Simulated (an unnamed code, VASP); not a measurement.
# LiNbO3: VASP beside the unnamed code, part 2 of 2

Wanted: the spread between two codes on one cell, functional and k mesh. The cell is taken from a series of runs on this material, whose earlier steps may have relaxed, scaled, displaced or heated it; both programs get it as it stands.

VASP 6.6.1 and the unnamed code.

So far: Starting point; VASP: G0W0 gap, LDA.

## Step 3: unnamed code: G0W0 gap, LDA

Level of this step: the unnamed code beside VASP: G0W0 on Kohn-Sham DFT, plane waves, LDA (unnamed code).

The unnamed code runs on its default PAW (the set named soft_2) files.

The same cell, functional (in two slightly different forms) and mesh now go to the unnamed code, which takes its cutoff from its data sets.

The input, input.yaml:

```yaml
crystal:
  lattice:
    - [2.601558, 1.5020102099, 4.6031774621]
    - [-2.601558, 1.5020102099, 4.6031774621]
    - [0.0, -3.0040204249, 4.6031774605]
  atoms:
    - { symbol: Li, position: [0.7178721379, 0.7178721379, 0.7178721379] }
    - { symbol: Li, position: [0.2178721379, 0.2178721379, 0.2178721379] }
    - { symbol: Nb, position: [1.0011559487, 1.0011559487, 1.0011559487] }
    - { symbol: Nb, position: [0.5011559487, 0.5011559487, 0.5011559487] }
    - { symbol: O, position: [0.2793127345, 0.6490443437, 0.8807998353] }
    - { symbol: O, position: [0.6490443437, 0.8807998353, 0.2793127345] }
    - { symbol: O, position: [0.8807998353, 0.2793127345, 0.6490443437] }
    - { symbol: O, position: [0.3807998353, 0.1490443437, 0.7793127345] }
    - { symbol: O, position: [0.7793127345, 0.3807998353, 0.1490443437] }
    - { symbol: O, position: [0.1490443437, 0.7793127345, 0.3807998353] }
kpoints:
  mp_grid: { grid: [4, 4, 4] }
hamiltonian:
  xc: lda
scf:
  occupations: { method: fixed }
gw:
  n_empty_bands: 495
  ecut_chi: 160.0
  qp_bands: [v18, c6]
  screening: { model: contour_deformation }
```

Command:

```
dft run input.yaml --threads 16 --pin off --max-ram 64512MiB --backend cuda --events-out ev --progress --plain --runs-dir out --devices 1 --max-vram 78GiB
```

Numbers of over 12 decimals in the logs are rounded to 6 here.

What it wrote:

```text
GPUs: using 1 of 1 available (devices: 1).
Engine: dft, aarch64-unknown-linux-gnu
Pseudopotentials: kind: paw
Pseudopotential: Li, paw, valence charge 3, recommended cutoff 420 eV (normal), Li.paw
Pseudopotential: Nb, paw, valence charge 13, recommended cutoff 420 eV (normal), Nb.paw
Pseudopotential: O, paw, valence charge 6, recommended cutoff 420 eV (normal), O.paw
Functional definition: SPW92
  exchange = slater_x
  correlation = pw_c
[...]
Crystal: 10 atoms, lattice volume = 107.923 Å³
Basis set: ecut = 420 eV, 2121 PW (Γ)
Bands: 44, of which v1, the nominal top of the filled ones, is band 34 counted from 1 (33 counted from 0)
Symmetry: 6 space group operations
Space group: R3c (ITA 161), of the structure as read, at distance tolerance 4.8e-5 Å
k-points: 13 of 64 (time reversal used)
Non-local potential: Li, projectors of the file, l = 0: 3, l = 1: 2, l = 2: 1
Non-local potential: Nb, projectors of the file, l = 0: 3, l = 1: 2, l = 2: 2, l = 3: 1
Non-local potential: O, projectors of the file, l = 0: 2, l = 1: 2, l = 2: 1
PAW form: soft (Blöchl's): semilocal exchange-correlation on the pseudo side does not see the compensation charge
PAW frozen core: Nb, regenerated for the run's functional, and the local potential with it (the file was generated under x = pbe(κ = 0.804, μ = 0.219515), c = pbe(β = 0.066725))
PAW frozen core: O, regenerated for the run's functional, and the local potential with it (the file was generated under x = pbe(κ = 0.804, μ = 0.219515), c = pbe(β = 0.066725))
PAW one-centre angular grid: Li, 110 points (default); XC on 64 Gauss nodes
PAW one-centre angular grid: Nb, 590 points (default); XC on 64 Gauss nodes
PAW one-centre angular grid: O, 110 points (default); XC on 64 Gauss nodes
Initial density: superposition of atomic densities (neutral atoms: chi_scale 0, normalization atom), corrected by the library's trained network
Initial wavefunctions: pseudopotential atomic-orbital guess
[...]
Functional: x = slater, c = lda
SCF iter   1: F=—  HF=-12631.389360 eV  |F-HF|=—  |Δ(HF+E_count)|=         —  Δρ=1.88e-2  dr2=3.47e-1  ethr=1.77e-3  ⟨swp⟩=5.0  Hψ=2064  notcnv=0  defer=101
preconditioner: auto → Resta (q_TF=auto, 2.526 Å⁻¹)  ε∞=5.7  [insulator: Δε(μ)=3.197 eV  Ē_g=11.467 eV  n_scr=26 (ndim 8)  ℏωp=24.8 eV  f_vac=0.023  ε∞_Penn≈5.7]
SCF iter   2: F=—  HF=-12631.313742 eV  |F-HF|=—  |Δ(HF+E_count)|=   7.56e-2  Δρ=7.07e-3  dr2=3.91e-2  ethr=5.10e-4  ⟨swp⟩=2.0  Hψ=904  notcnv=0  defer=103
SCF iter   3: F=—  HF=-12631.304653 eV  |F-HF|=—  |Δ(HF+E_count)|=   9.09e-3  Δρ=2.69e-3  dr2=5.39e-3  ethr=5.75e-5  ⟨swp⟩=2.0  Hψ=816  notcnv=0  defer=104
SCF iter   4: F=—  HF=-12631.302668 eV  |F-HF|=—  |Δ(HF+E_count)|=   1.98e-3  Δρ=5.07e-4  dr2=2.43e-4  ethr=7.93e-6  ⟨swp⟩=2.0  Hψ=965  notcnv=0  defer=104
SCF iter   5: F=—  HF=-12631.302629 eV  |F-HF|=—  |Δ(HF+E_count)|=   3.89e-5  Δρ=7.25e-5  dr2=9.83e-6  ethr=3.58e-7  ⟨swp⟩=2.2  Hψ=834  notcnv=0  defer=50
SCF iter   6: F=—  HF=-12631.302628 eV  |F-HF|=—  |Δ(HF+E_count)|=   1.46e-6  Δρ=2.74e-5  dr2=1.05e-6  ethr=1.45e-8  ⟨swp⟩=2.0  Hψ=750  notcnv=0  defer=49
SCF iter   7: F=-12631.302628 eV  HF=-12631.302628 eV  |F-HF|=3.45e-9  |Δ(HF+E_count)|=   5.01e-8  Δρ=4.83e-6  dr2=3.06e-8  ethr=1.47e-10  ⟨swp⟩=8.5  Hψ=2377  notcnv=0
SCF 1 converged in 7 iterations: F = -12631.302628 eV  dr2 = 3.06e-8
  greatest PAW one-centre occupation: 1.000 electrons in one spin orbital (limit 2), on the Li atom at site 1 (counted from 0), in its partial waves of l = 0
[...]
NSCF: frozen V_eff on 13 k-points
the band table was solved once the SCF had ended and its energy, with any forces and stress, was formed, with the checks that follow a solve (2217 applications of the Hamiltonian). They found nothing against the state; the energy, forces and stress were not computed again (output.eigenvalues in the input reference)
[...]
NSCF: frozen V_eff on 13 k-points
G₀W₀ screening: q 1/13
[... further progress lines ...]
[...]
NSCF: frozen V_eff on 1 k-points
[...]
NSCF: frozen V_eff on 1 k-points
[...]
NSCF: frozen V_eff on 1 k-points
SCF converged after 7 iterations
Free energy (F): -12631.302628 eV
Harris-Foulkes:  -12631.302628 eV  (|F-HF|=3.45e-9)
[...]
10    32      6.1721   -25.1065     4.4230   -20.1795  0.7245     5.6632     5.6682  root
    10    33      6.2194   -25.4289     4.4593   -20.4630  0.7265     5.7080     5.7129  root
    10    34      6.5931   -25.6353     4.5018   -20.6474  0.7267     6.1028     6.1070  root
    10    35     10.6272   -14.0543    -5.1130   -20.3401  0.7651    11.8218    11.8001  root
    10    36     11.0849   -14.2969    -5.1531   -20.6281  0.7574    12.2868    12.2629  root
    10    37     11.3194   -14.5456    -5.2541   -20.9977  0.7525    12.5439    12.5174  root
    10    38     11.5237   -14.6983    -5.3608   -21.2761  0.7497    12.7698    12.7407  root
    10    39     11.7677   -14.6521    -5.5010   -21.3670  0.7438    13.0131    12.9815  root
    10    40     12.0138   -14.5390    -5.7195   -21.4847  0.7404    13.2751    13.2400  root
    11    17      2.1408   -25.2407     5.2424   -19.5813  0.6582     1.7237     1.7237  root
    11    18      2.1408   -25.2407     5.2424   -19.5813  0.6582     1.7237     1.7237  root
    11    19      2.8238   -23.3301     5.0745   -17.8080  0.6475     2.3638     2.3762  root
    11    20      2.8238   -23.3301     5.0745   -17.8080  0.6475     2.3638     2.3762  root
    11    21      3.6970   -24.8871     4.8235   -19.5543  0.6947     3.1770     3.1877  root
    11    22      3.6970   -24.8871     4.8235   -19.5543  0.6947     3.1770     3.1877  root
    11    23      4.1905   -23.9746     4.4876   -18.9883  0.7015     3.6834     3.6919  root
    11    24      4.1905   -23.9746     4.4876   -18.9883  0.7015     3.6834     3.6919  root
    11    25      4.9589   -24.0305     4.6021   -18.8802  0.7091     4.4026     4.4108  root
    11    26      4.9589   -24.0305     4.6021   -18.8802  0.7091     4.4026     4.4108  root
    11    27      5.2180   -24.5368     4.4288   -19.5929  0.7176     4.6967     4.7030  root
    11    28      5.2180   -24.5368     4.4288   -19.5929  0.7176     4.6967     4.7030  root
    11    29      5.6399   -24.8809     4.5290   -19.8213  0.7208     5.1033     5.1094  root
    11    30      5.6399   -24.8809     4.5290   -19.8213  0.7208     5.1033     5.1094  root
    11    31      6.1110   -25.9540     4.3931   -21.0696  0.7327     5.6155     5.6198  root
[...]
12    33      6.3744   -25.4056     4.4679   -20.4481  0.7252     5.8803     5.8847  root
    12    34      6.3744   -25.4056     4.4679   -20.4481  0.7252     5.8803     5.8847  root
    12    35     11.2688   -13.7005    -5.4497   -20.3231  0.7568    12.4671    12.4417  root
    12    36     11.2688   -13.7005    -5.4497   -20.3231  0.7568    12.4671    12.4417  root
    12    37     11.5061   -14.6342    -5.4255   -21.2790  0.7490    12.7550    12.7254  root
    12    38     11.5061   -14.6342    -5.4255   -21.2790  0.7490    12.7550    12.7254  root
    12    39     11.5061   -14.6342    -5.4255   -21.2790  0.7490    12.7550    12.7254  root
    12    40     11.5061   -14.6342    -5.4255   -21.2790  0.7490    12.7550    12.7254  root
```

Wall time 25 s (1 × NVIDIA GB200 (shared by up to 2 runs) with 16 threads of Arm Neoverse V2, shared host); peak memory 2 GiB.

Reading the cycles: dr2 is the Hartree energy of the density residual (eV), the measure of convergence; HF is the Harris–Foulkes estimate of the energy, which meets the free energy F at convergence.

## Step 4: Comparison

Known differences besides the potentials themselves: the two LDA forms differ slightly; fixed occupations in the unnamed code, narrow Gaussian smearing in VASP; the cutoff is 420 eV in the unnamed code and 460 eV in VASP; VASP's log shows a relativistic correction to its local exchange, the unnamed code's none; the unnamed code integrates over frequency by contour deformation, VASP on a grid of NOMEGA points. Total energies have different zeros and are not compared.

Compared:

| quantity | unnamed code | VASP | difference |
| --- | --- | --- | --- |
| G0W0 gap on the mesh (eV) | 5.04 | 5.03 | +0.01 |
| Kohn-Sham gap under it (eV) | 3.41 | 3.40 | +0.01 |

## Step 5: What came out

```json
{
 "difference in G0W0 gap on the mesh (G0W0 gap, LDA)": "0.011 eV"
}
```

In words: The difference in G0W0 gap on the mesh is 0.011 eV (G0W0 gap, LDA). Such differences can come from data sets, numerical settings and the points named under the comparisons, not from the functional's error against experiment.

## Going back to the frequency grid

The run discussed here is shown in an earlier part, not in this one.

VASP gave no warning about it, but the frequency grid of VASP's G0W0 run is coarse. NOMEGA = 64 has to cover frequencies up to 363 eV, and near 10 eV its points are 1.31 eV apart. Unless CSHIFT is set, fewer frequencies also mean a wider broadening of the response, and a wide broadening shifts the quasiparticle levels.

The cure is more frequencies, with the end of the grid's dense part (OMEGAMAX) set by hand. CSHIFT is fixed as well, or the broadening would change with every grid. After a fresh ground state and empty bands, the GW step runs with these changes:

```diff
-NOMEGA = 64
+NOMEGA = 384
+MAXMEM = 1400
+OMEGAMAX = 30
+CSHIFT = 0.2
```

MAXMEM only caps each rank's memory. Started by `mpirun -np 8 vasp_std`, it gives these band edges in OUTCAR:

```text
 k-point   1 :       0.0000    0.0000    0.0000
  band No.  KS-energies  QP-energies   sigma(KS)   V_xc(KS)     V^pw_x(r,r')   Z            occupation Imag(sigma)
    ...
     34       2.8034       2.3922     -20.2239     -19.6566     -24.5652       0.7249       2.0000       0.0516
     35       6.1989       7.3631     -15.5804     -17.0948     -10.9571       0.7687       0.0000      -0.0447
```

One finer run alone wouldn't show convergence, so it is part of a series:

| run | NOMEGA | OMEGAMAX (eV) | CSHIFT (eV) | spacing near 10 eV (eV) | gap (eV) |
| --- | --- | --- | --- | --- | --- |
| first run | 64 | default | default | 1.31 | 5.029 |
| the same again | 64 | default | default | 1.31 | 5.029 |
| test | 192 | 30 | 0.4 | 0.31 | 4.982 |
| test | 192 | 30 | 0.2 | 0.31 | 4.965 |
| rerun | 384 | 30 | 0.2 | 0.15 | 4.971 |

Doubling the grid from 192 to 384 points moves the gap by 6 meV. Halving the broadening from 0.4 to 0.2 eV moves it by 17 meV. So the frequency integration is now good to about 0.02 eV. The first run was on 8 MPI ranks of Intel Xeon 6975P-C (Granite Rapids), shared host. The new runs used another build of VASP 6.6.1, on 8 MPI ranks of AMD EPYC (Zen 3) in a virtual machine, shared host.

The quasiparticle gap on this mesh is 4.97 eV, not 5.03 eV: the first grid put it 0.06 eV (1 %) too high. The GW correction to the starting gap is +1.58 eV in place of +1.63 eV. Any other number that rests on VASP's first quasiparticle levels is still that of the coarse grid. Convergence in the bands, the response cutoff and the k mesh is a separate matter, which this test doesn't settle.

Beside the unnamed code, whose run is unchanged:

| quantity (eV) | unnamed code | VASP, first | VASP, rerun | difference, first | difference, rerun |
| --- | --- | --- | --- | --- | --- |
| G0W0 gap | 5.04 | 5.03 | 4.97 | +0.01 | +0.07 |

The two programs' G0W0 gaps were 0.01 eV apart, and now are 0.07 eV apart. The error from VASP's frequency grid had made them look closer than they are.

[Lines on the potential files, build, host, timing and source positions are cut from VASP's logs without a mark.]

[Logs are printed without paths, hosts, clocks, repeated set-up lines and the standing remarks that a program may print on its own settings, such as how far it seeks lower states.]

[Hosts, paths, dates, database ids (printed as entryN), source tags and the programs' standing remarks are cut or masked in the printed files.]
